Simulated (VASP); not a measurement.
# BeSe5 (P4/mmm) in VASP: a series of runs, part 2 of 2

VASP 6.6.1. Earlier steps stand in the parts before.

## (3) Relaxation of cell and atoms, PBE

This run uses another cell than the first one, of 26.27 Å³/atom.

Contents of INCAR:

```
ALGO     = Normal         # electronic algorithm
EDIFF    = 1E-6           # SCF threshold, eV
EDIFFG   = -0.04          # ionic threshold
ENCUT    = 600            # plane-wave cutoff, eV
GGA      = PE             # functional
IBRION   = 2              # ionic algorithm
ISIF     = 3              # what is computed and relaxed
ISMEAR   = 0              # smearing method
LASPH    = True           # aspherical terms in the spheres
LCHARG   = False          # write CHGCAR
LREAL    = False          # projectors in reciprocal space
LWAVE    = False          # write WAVECAR
NELM     = 100            # most SCF steps
NSW      = 90             # ionic steps
PREC     = Accurate       # precision mode
SIGMA    = 0.1            # smearing width, eV
```

Contents of KPOINTS:

```
k-points
0
Gamma
  6 6 2
```

Contents of POSCAR:

```
BeSe5
1.0
    3.3383090300      0.0000000000      0.0000000000
    0.0000000000      3.3383090300      0.0000000000
    0.0000000000      0.0000000000     14.1409695500
Be Se
1 5
Direct
    0.5000000000      0.5000000000      0.0000000000
    0.5000000000      0.5000000000      0.3344822800
    0.5000000000      0.5000000000      0.6655177200
    0.0000000000      0.0000000000      0.1759868000
    0.0000000000      0.0000000000      0.8240132000
    0.0000000000      0.0000000000      0.5000000000
```

Potentials or basis: VASP PAW PBE potentials, release 64 (Be, Se).

On the command line:

```bash
cat potpaw_PBE.64/Be/POTCAR potpaw_PBE.64/Se/POTCAR > POTCAR
mpirun -np 1 vasp_std > vasp.out
```

OUTCAR:

```text
EDIFF = 1E-6
   EDIFFG = -0.04
   ENCUT = 600
   GGA = PE
   IBRION = 2
   ISIF = 3
   ISMEAR = 0
   LASPH = True
   LREAL = False
   NELM = 100
   NSW = 90
   PREC = Accurate

 ion  position               nearest neighbor table
   1  0.500  0.500  0.000-
   2  0.500  0.500  0.334-
   3  0.500  0.500  0.666-
   4  0.000  0.000  0.176-
   5  0.000  0.000  0.824-
   6  0.000  0.000  0.500-

  LATTYP: Found a simple tetragonal cell.
 ALAT       =     3.3383090300
 C/A-ratio  =     4.2359677977

  Lattice vectors:

 A1 = (   3.3383090300,   0.0000000000,   0.0000000000)
 A2 = (   0.0000000000,   3.3383090300,   0.0000000000)
 A3 = (   0.0000000000,   0.0000000000,  14.1409695500)

Analysis of symmetry for initial positions (statically):
=====================================================================
 Subroutine PRICEL returns:
 Original cell was already a primitive cell.

 Routine SETGRP: Setting up the symmetry group for a
 simple tetragonal supercell.
[... 158 lines left out ...]
 maximum number of plane-waves:      5312
 NGX is ok and might be reduce to    28
   NGX = 13   NGY = 13   NGZ = 57

--------------------------------------- Ionic step        1  -------------------------------------------

 number of electron      31.9999997 magnetization

 Free energy of the ion-electron system (eV)
  ---------------------------------------------------
  ext. energy  EPLUGINS =         0.00000000
  ---------------------------------------------------
  free energy    TOTEN  =       -14.39136928 eV

  energy without entropy =      -14.35524067  energy(sigma->0) =      -14.37330498

------------------------ aborting loop because EDIFF is reached ----------------------------------------

  FORCE on cell =-STRESS in cart. coord.  units (eV):
  Direction    XX          YY          ZZ          XY          YZ          ZX
  --------------------------------------------------------------------------------------
  -------------------------------------------------------------------------------------
  Total       -9.0419166     -9.0419166    -11.6762269      0.0000000      0.0000000      0.0000000
  in kB      -91.9260961    -91.9260961   -118.7082351      0.0000000      0.0000000      0.0000000
  external PRESSURE =    -100.8534758 kB  Pullay stress =       0.0000000 kB
[... 571 lines left out ...]
     19       4.1276      2.00000
     20       4.4980      1.84786

[... ionic steps 4 to 28 ...]

--------------------------------------- Ionic step       29  -------------------------------------------

 number of electron      32.0000002 magnetization

------------------------ aborting loop because EDIFF is reached ----------------------------------------
[... 542 lines left out ...]
--------------------------------------- Ionic step       31  -------------------------------------------

 number of electron      32.0000004 magnetization

 Free energy of the ion-electron system (eV)
  ---------------------------------------------------
  ext. energy  EPLUGINS =         0.00000000
  ---------------------------------------------------
  free energy    TOTEN  =       -18.56022326 eV

  energy without entropy =      -18.54839525  energy(sigma->0) =      -18.55430925

 E-fermi :   4.9267     XC(G=0): -10.1001

 val. band max:        4.8811281306   @ k =   0.3333   0.0000   0.5000
 cond. band min:       4.9482517250   @ k =   0.5000   0.1667   0.0000
 fundamental gap:      0.0671235945
 Fermi energy:         4.9266524420
[... 491 lines left out ...]
  FREE ENERGIE OF THE ION-ELECTRON SYSTEM (eV)
  ---------------------------------------------------
  free  energy   TOTEN  =       -18.5602232578 eV

  energy  without entropy=      -18.5483952514  energy(sigma->0) =      -18.55430925

 reached required accuracy - stopping structural energy minimisation
```

OSZICAR:

```text
N       E                     dE             d eps       ncg     rms          rms(c)
DAV:   1     0.180268022966E+03    0.18027E+03   -0.13813E+04   800   0.149E+03
DAV:   2     0.297516615484E+01   -0.17729E+03   -0.17301E+03  1128   0.210E+02
DAV:   3    -0.137801155103E+02   -0.16755E+02   -0.16035E+02   940   0.709E+01
[... 322 lines left out ...]
DAV:   3    -0.185604603147E+02    0.24283E-02   -0.68865E-03   872   0.412E-01    0.935E-02
DAV:   4    -0.185602483098E+02    0.21200E-03   -0.77870E-04   988   0.157E-01    0.522E-02
DAV:   5    -0.185602247955E+02    0.23514E-04   -0.10405E-04   884   0.562E-02    0.283E-02
DAV:   6    -0.185602240516E+02    0.74387E-06   -0.18243E-05   972   0.256E-02    0.900E-03
DAV:   7    -0.185602232578E+02    0.79382E-06   -0.21909E-06   652   0.730E-03
  31 F= -.18560223E+02 E0= -.18554309E+02  d E =-.142016E-01
```

CONTCAR:

```text
BeSe5
   1.00000000000000
     3.2172680140619350    0.0000000000000000    0.0000000000000000
     0.0000000000000000    3.2172680140619350    0.0000000000000000
     0.0000000000000000    0.0000000000000000   11.5619070298937139
  Be              Se
     1     5
Direct
     0.5000000000000000    0.5000000000000000    0.0000000000000000
     0.5000000000000000    0.5000000000000000    0.3433257432977053
     0.5000000000000000    0.5000000000000000    0.6566742567022948
     0.0000000000000000    0.0000000000000000    0.1085374048153154
     0.0000000000000000    0.0000000000000000    0.8914625951846845
     0.0000000000000000    0.0000000000000000    0.5000000000000000

  0.00000000E+00  0.00000000E+00  0.00000000E+00
  0.00000000E+00  0.00000000E+00  0.00000000E+00
  0.00000000E+00  0.00000000E+00  0.00000000E+00
  0.00000000E+00  0.00000000E+00  0.00000000E+00
  0.00000000E+00  0.00000000E+00  0.00000000E+00
  0.00000000E+00  0.00000000E+00  0.00000000E+00
```

It took 19 min on 1 thread of Intel Xeon Platinum 8559C (Emerald Rapids), shared host; peak memory 0.35 GiB.

What came out:

```
Free energy                           : -18.5602 eV
Relaxed volume                        : 19.95 Å³/atom
Relaxed cell                          : a = 3.217 Å, b = 3.217 Å, c = 11.562 Å, α = 90.00°, β = 90.00°, γ = 90.00°
Space group after relaxing (to 0.1 Å) : P4/mmm (No. 123)
Pressure after relaxing               : 0.0 GPa
Largest force after relaxing          : 0.023 eV/Å
```

Forces on the atoms (eV/Å):
```
Be   0.000  0.000  0.000
Se   0.000  0.000  0.004
Se   0.000  0.000 -0.004
Se   0.000  0.000  0.023
Se   0.000  0.000 -0.023
Se   0.000  0.000  0.000
```

Stress tensor (GPa, compression positive):
```
-0.08  0.00  0.00
 0.00 -0.08  0.00
 0.00  0.00  0.10
```

Final structure:
```
Be Se
1.0
     3.21727    0.00000    0.00000
     0.00000    3.21727    0.00000
     0.00000    0.00000   11.56191
Be Se
1 5
Direct
  0.50000 0.50000 0.00000
  0.50000 0.50000 0.34333
  0.50000 0.50000 0.65667
  0.00000 0.00000 0.10854
  0.00000 0.00000 0.89146
  0.00000 0.00000 0.50000
```

Caveat: the volume moved by over 15 % at a fixed basis, so the end points are rough; the highest band isn't always empty, so the run may have too few bands.

## (4) Relaxation of cell and atoms, PBE

This run uses another cell than the first one, of 19.94 Å³/atom.

Contents of INCAR:

```
  ALGO = Normal
  EDIFF = 1E-6
  EDIFFG = -0.01
  ENCUT = 600
  GGA = PE
  IBRION = 2
  ISIF = 3
  ISMEAR = 0
  LASPH = True
  LCHARG = False
  LREAL = False
  LWAVE = False
  NELM = 60
  NSW = 100
  PREC = Accurate
  SIGMA = 0.1
```

Contents of KPOINTS:

```
k-points
0
Gamma
  12 12 4
```

Contents of POSCAR:

```
BeSe5
1.0
    3.2152056563      0.0000000000      0.0000000000
    0.0000000000      3.2152056563      0.0000000000
    0.0000000000      0.0000000000     11.5711433828
Be Se
1 5
Direct
    0.5000000000      0.5000000000      0.0000000000
    0.5000000000      0.5000000000      0.3435835670
    0.5000000000      0.5000000000      0.6564164330
    0.0000000000      0.0000000000      0.1084750989
    0.0000000000      0.0000000000      0.8915249011
    0.0000000000      0.0000000000      0.5000000000
```

On the command line:

```bash
cat potpaw_PBE.64/Be/POTCAR potpaw_PBE.64/Se/POTCAR > POTCAR
mpirun -np 1 vasp_std > vasp.out
```

Wall time 17 min (1 thread of Intel Xeon Platinum 8559C (Emerald Rapids), shared host); peak memory 0.42 GiB.

The run converged. Its results:

```yaml
Free_energy: -18.5067 eV
Relaxed_volume: 19.79 Å³/atom
Relaxed_cell: a = 3.236 Å, b = 3.236 Å, c = 11.340 Å, α = 90.00°, β = 90.00°, γ = 90.00°
Space_group_after_relaxing_to_0.1_Å: P4/mmm (No. 123)
Energy_gained_by_relaxing: 2.0 meV/atom
Ionic_steps: 15
Pressure_after_relaxing: 0.0 GPa
Largest_force_after_relaxing: 0.007 eV/Å
```

Forces in eV/Å, atoms in the order of the input:
```
Be   0.000  0.000  0.000
Se   0.000  0.000 -0.001
Se   0.000  0.000  0.001
Se   0.000  0.000  0.007
Se   0.000  0.000 -0.007
Se   0.000  0.000  0.000
```

Stress tensor (GPa, compression positive):
```
 0.08  0.00  0.00
 0.00  0.08  0.00
 0.00  0.00 -0.01
```

The path:
```tsv
step	energy change (eV)	largest force (eV/Å)	pressure (GPa)	volume (Å³)
1	0.0000	0.0884	-0.11	119.62
2	-0.0073	0.1069	0.17	119.38
3	-0.0077	0.1563	0.24	119.31
4	-0.0100	0.0866	-0.13	119.78
5	-0.0102	0.0547	-0.29	119.99
6	-0.0114	0.0289	-0.12	119.50
7	-0.0115	0.0438	0.02	119.11
8	-0.0116	0.0373	0.00	119.20
9	-0.0116	0.0359	0.00	119.22
10	-0.0115	0.0252	-0.06	119.36
11	-0.0116	0.0342	-0.02	119.24
12	-0.0117	0.0260	-0.03	119.16
13	-0.0118	0.0211	-0.04	119.00
14	-0.0119	0.0093	-0.01	118.90
15	-0.0120	0.0067	0.05	118.75
```

Final structure:
```
Be Se
1.0
     3.23604    0.00000    0.00000
     0.00000    3.23604    0.00000
     0.00000    0.00000   11.33955
Be Se
1 5
Direct
  0.50000 0.50000 0.00000
  0.50000 0.50000 0.34354
  0.50000 0.50000 0.65646
  0.00000 0.00000 0.11007
  0.00000 0.00000 0.88993
  0.00000 0.00000 0.50000
```

Levels at points of the mesh, in eV from the Fermi level:
```
           k point  band 12  band 13  band 14  band 15  band 16  band 17  band 18  band 19  band 20
(0.00, 0.00, 0.00)    -1.48    -0.58    -0.15    -0.15     0.66     0.66     1.29     1.76     2.48
(0.50, 0.00, 0.00)    -1.12    -0.79    -0.14     0.14     0.70     0.86     1.05     1.07     2.15
(0.50, 0.50, 0.00)    -3.95    -2.93    -2.93    -2.50    -2.45    -0.96    -0.81    -0.57    -0.57
(0.00, 0.00, 0.50)    -2.03     0.23     0.23     0.25     0.25     0.58     0.87     1.62     2.58
(0.50, 0.00, 0.50)    -1.60    -0.79     0.14     0.70     1.05     1.07     1.09     1.15     1.37
(0.50, 0.50, 0.50)    -3.59    -3.51    -3.51    -2.41    -2.35    -1.53    -0.30    -0.30    -0.09
```

Caveat: the highest band isn't always empty, so the run may have too few bands.

## (5) Overview

| task | cell | k mesh | cutoff (eV) | pressure (GPa) | relaxed volume (Å³/atom) | largest force (eV/Å) |
| --- | --- | --- | --- | --- | --- | --- |
| single point | a = 3.238, b = 3.238, c = 11.330 Å, 6 atoms, atomic positions A | 12 × 12 × 4 | 520 | 0.0 | - | 0.02 |
| relaxation of cell and atoms | relaxed from a = 3.338, b = 3.338, c = 14.141 Å, 6 atoms, atomic positions B | 6 × 6 × 2 | 600 | 0.0 | 19.95 | 0.02 |
| relaxation of cell and atoms | relaxed from a = 3.215, b = 3.215, c = 11.571 Å, 6 atoms, atomic positions C | 12 × 12 × 4 | 600 | 0.0 | 19.79 | 0.01 |

Alike in all rows: level PBE; potentials or basis VASP PAW PBE potentials, release 64 (Be, Se); no spin polarisation; smearing gaussian 0.1 eV.

Caveats: the highest band isn't always empty, so the run may have too few bands (at least some runs); the volume moved by over 15 % at a fixed basis, so the end points are rough (at least some runs).

Absolute energies hang on the potentials; compare differences alone.

A second look at the settings:

There is a warning in the output of some of the VASP runs behind these results:

```
Your highest band is occupied at some k-points! Unless you are
performing a calculation for an insulator or semiconductor, without
unoccupied bands, you have included TOO FEW BANDS!! Please increase
the parameter NBANDS in file INCAR to ensure that the highest band
is unoccupied at all k-points. It is always recommended to include
a few unoccupied bands to accelerate the convergence of
molecular-dynamics runs (even for insulators or semiconductors),
since the presence of unoccupied bands improves wavefunction
prediction and helps to suppress 'band-crossings'.
```

With so few bands the highest one wasn't always empty. A run without an empty band can't tell whether further states should be occupied, and if they should, its results are off.

Each run in the table below was done again with the change shown and all else as before. The warning no longer appears. No other runs are compared here.

| run | change | quantity | first run | second run |
| --- | --- | --- | --- | --- |
| BeSe5, PBE, 6×6×2 mesh | NBANDS default → 28 | relaxed volume per atom (Å³) | 19.95 | 19.93 |
| BeSe5, PBE, 12×12×4 mesh | NBANDS default → 28 | relaxed volume per atom (Å³) | 19.79 | 19.79 |

The values in the table hardly move, which could only be known by checking.

All runs used VASP 6.6.1, the later ones in a build with local bug fixes. The second runs took 19 min to 52 min each on one core of an Intel Xeon, on a shared host.
